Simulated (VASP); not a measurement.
Si3BTe2:

```
Si B Te
1.0
     3.59856    0.00000    0.00000
     0.00000    3.59856    0.00000
     0.00000    0.00000   11.39488
Si B Te
3 1 2
Direct
  0.50000 0.50000 0.17872
  0.50000 0.50000 0.50000
  0.50000 0.50000 0.82128
  0.00000 0.00000 0.00000
  0.00000 0.00000 0.33344
  0.00000 0.00000 0.66656
```

The cell was generated, and may not be a known phase.

* Program: VASP 6.6.1
* Task: relaxation of cell and atoms
* Functional: PBE
* Potentials or basis: VASP PAW PBE potentials, release 64 (Si, B, Te)
* Cutoff: 600 eV
* k mesh: 6 × 6 × 2
* Occupations: gaussian, width 0.1 eV
* Spin: no spin polarisation

At the start: pressure -7.4 GPa; volume 24.59 Å³/atom.

How do energy, volume and symmetry change on relaxing?

Over 29 steps the energy falls by 441.2 meV/atom and the volume is 18.20 Å³/atom (-26.0 %); space group P4/mmm (No. 123, to 0.1 Å) before and after.

The path:
| step | energy change (eV) | largest force (eV/Å) | pressure (GPa) | volume (Å³) |
| --- | --- | --- | --- | --- |
| 1 | 0.0000 | 0.3217 | -7.37 | 147.56 |
| 2 | -0.7709 | 0.9544 | -1.55 | 124.66 |
| 3 | -0.8100 | 1.1433 | 0.66 | 119.54 |
| 4 | -1.0307 | 1.1700 | 0.62 | 117.62 |
| 5 | -1.7057 | 1.5137 | 0.84 | 111.63 |
| 6 | 0.1931 | 11.0027 | 20.80 | 98.56 |
| 7 | -1.6297 | 1.5400 | 2.01 | 110.39 |
| 8 | -2.0749 | 0.9565 | 5.07 | 104.62 |
| 9 | -2.1911 | 0.5490 | 2.37 | 108.99 |
| 10 | -2.1960 | 0.2609 | 2.68 | 108.26 |
| 11 | -2.3086 | 0.2662 | -0.41 | 111.93 |
| 12 | -2.3262 | 0.4597 | -1.95 | 114.02 |
| 13 | -2.3822 | 0.5368 | -1.53 | 113.07 |
| 14 | -2.5640 | 0.7414 | -0.69 | 109.93 |
| 15 | -2.5056 | 0.6556 | 5.29 | 102.47 |
| 16 | -2.5735 | 0.6362 | 1.34 | 106.51 |
| 17 | -2.5965 | 0.6126 | 0.39 | 107.85 |
| 18 | -2.5975 | 0.5482 | -0.14 | 108.91 |
| 19 | -2.6028 | 0.5760 | 0.16 | 108.35 |
| 20 | -2.6285 | 0.1985 | 0.57 | 108.08 |
| 21 | -2.6298 | 0.1756 | 0.47 | 108.13 |
| 22 | -2.6342 | 0.1365 | -0.32 | 109.22 |
| 23 | -2.6344 | 0.1302 | -0.47 | 109.43 |
| 24 | -2.6384 | 0.1033 | -0.29 | 109.15 |
| 25 | -2.6433 | 0.0446 | 0.41 | 108.31 |
| 26 | -2.6452 | 0.0871 | 0.20 | 108.61 |
| 27 | -2.6456 | 0.1369 | 0.07 | 108.81 |
| 28 | -2.6468 | 0.0630 | -0.02 | 109.04 |
| 29 | -2.6470 | 0.0066 | -0.08 | 109.20 |

Final structure:
```cif
data_structure
_symmetry_space_group_name_H-M 'P 1'
_symmetry_Int_Tables_number 1
_cell_length_a 3.3310
_cell_length_b 3.3310
_cell_length_c 9.8417
_cell_angle_alpha 90.000
_cell_angle_beta 90.000
_cell_angle_gamma 90.000
_cell_volume 109.20
loop_
_atom_site_label
_atom_site_type_symbol
_atom_site_fract_x
_atom_site_fract_y
_atom_site_fract_z
_atom_site_occupancy
Si1 Si 0.50000 0.50000 0.11593 1
Si2 Si 0.50000 0.50000 0.50000 1
Si3 Si 0.50000 0.50000 0.88407 1
B1 B 0.00000 0.00000 0.00000 1
Te1 Te 0.00000 0.00000 0.31876 1
Te2 Te 0.00000 0.00000 0.68124 1
```

Caveat: the volume moved by over 15 % at a fixed basis, so the end points are rough; the highest band isn't always empty, so the run may have too few bands.

Time and hardware: the PBE cell relaxation behind this (6 atoms in its input) took 24 min of wall time on one MPI rank of virtual AMD Turin. Launch command: `mpirun -np 1 vasp_std > vasp.out`. The host was shared with other jobs, which can slow a run.

A closer look at the VASP input:

There is a warning in the output of the VASP run above:

```
Your highest band is occupied at some k-points! Unless you are
performing a calculation for an insulator or semiconductor, without
unoccupied bands, you have included TOO FEW BANDS!! Please increase
the parameter NBANDS in file INCAR to ensure that the highest band
is unoccupied at all k-points. It is always recommended to include
a few unoccupied bands to accelerate the convergence of
molecular-dynamics runs (even for insulators or semiconductors),
since the presence of unoccupied bands improves wavefunction
prediction and helps to suppress 'band-crossings'.
```

With 17 bands the highest one wasn't always empty. A run without an empty band can't tell whether further states should be occupied, and if they should, its results are off.

The run was repeated with this line in the INCAR, all else as before:

```
NBANDS = 24
```

The warning no longer appears.

|  | first run | second run |
| --- | --- | --- |
| energy per atom, σ → 0 (eV) | -3.9555 | -4.0511 |
| relaxed volume per atom (Å³) | 18.20 | 19.39 |
| relaxed length of the first cell vector (Å) | 3.331 | 3.019 |
| relaxed length of the third cell vector (Å) | 9.842 | 12.761 |

The two relaxations end in noticeably different cells, so the difference may come largely from reaching another minimum, and not from the setting alone. The second run's values belong to that other cell.

Both runs used VASP 6.6.1, the later one in a build with local bug fixes that don't change this comparison. The second took 40 min on one core of an Intel Xeon Platinum 8375C, on a shared host.
